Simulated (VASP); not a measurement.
Set up this calculation in VASP 6.6.1, as the native input.

```
Task                   : dielectric tensor
Functional             : r2SCAN
Potentials or basis    : VASP PAW PBE potentials, release 64 (B, P)
Cutoff                 : 520 eV
k mesh                 : 8 × 8 × 8
Occupations            : gaussian, width 0.01 eV
Spin                   : no spin polarisation
Dipole correction      : no
Further INCAR settings : ALGO = Normal; EDIFF = 1e-08
```

The structure of BP lies in POSCAR:

```
BP
1.0
    0.0539243386      2.2541905375      2.2541905375
    2.2541905375      0.0539243386      2.2541905375
    2.2541905375      2.2541905375      0.0539243386
B P
1 1
Direct
    0.0010681758      0.0010681758      0.0010681758
    0.2489318242      0.2489318242      0.2489318242
```

This cell differs from its parent crystal: epitaxial 111 strain -3.0%.

The input as run:

INCAR

```
SYSTEM = BP
ALGO = Normal
EDIFF = 1E-8
ENCUT = 520
ISIF = 2
ISMEAR = 0
LASPH = .True.
LCALCEPS = .True.
LCHARG = .False.
LMIXTAU = .True.
LREAL = .False.
LWAVE = .False.
METAGGA = R2SCAN
NELM = 60
PREC = Accurate
SIGMA = 0.01
```

KPOINTS

```
k-points
0
Gamma
  8 8 8
  0 0 0
```

Potentials or basis: VASP PAW PBE potentials, release 64 (B, P).

The run is started by

```sh
$ cat potpaw_PBE.64/B/POTCAR potpaw_PBE.64/P/POTCAR > POTCAR
$ mpirun -np 1 vasp_std > vasp.out
```

It gave:

- Band gap on the k mesh: 1.16 eV (least direct gap 3.11 eV)
- Electronic dielectric tensor (diagonal): 8.65
- Born charges (mean of the diagonal): B -0.63; P +0.63 e

Caveat: the cell differs from its parent crystal (epitaxial 111 strain -3.0%).

Wall time 7 min on 1 thread of Intel(R) Xeon(R) 6975P-C (Granite Rapids), on a shared host, peak memory 0.23 GiB.

A second look at the settings:

There is a warning in the output of the VASP run above:

```
One or more components of EFIELD_PEAD are too large for comfort. In
all probability, you are too near to the onset of Zener tunneling.
Possible SOLUTIONS:
) Choose a smaller electric field.
) Use a less dense grid of k-points.
```

The finite field is too strong for this gap and k mesh. Near the onset of Zener tunnelling the polarised state is no longer stable, and the response needn't be linear. A weaker field also needs a tight EDIFF, as the signal shrinks with it.

So the calculation was run again with this line in the INCAR, all else as before:

```
EFIELD_PEAD = 0.002 0.002 0.002
```

The warning no longer appears.

|  | first run | second run |
| --- | --- | --- |
| electronic dielectric constant, mean of the diagonal | 8.65 | 8.56 |

With the change the dielectric constant falls by 0.09 (1.0 %). The weaker field's signal is nearer the noise of the electronic convergence, so the difference is a guide to the uncertainty rather than a correction.

Both runs used VASP 6.6.1, the later one in a build with local bug fixes that don't change this comparison. The second took 6.5 min on one core of an Intel Xeon 6975P-C, on a shared host.
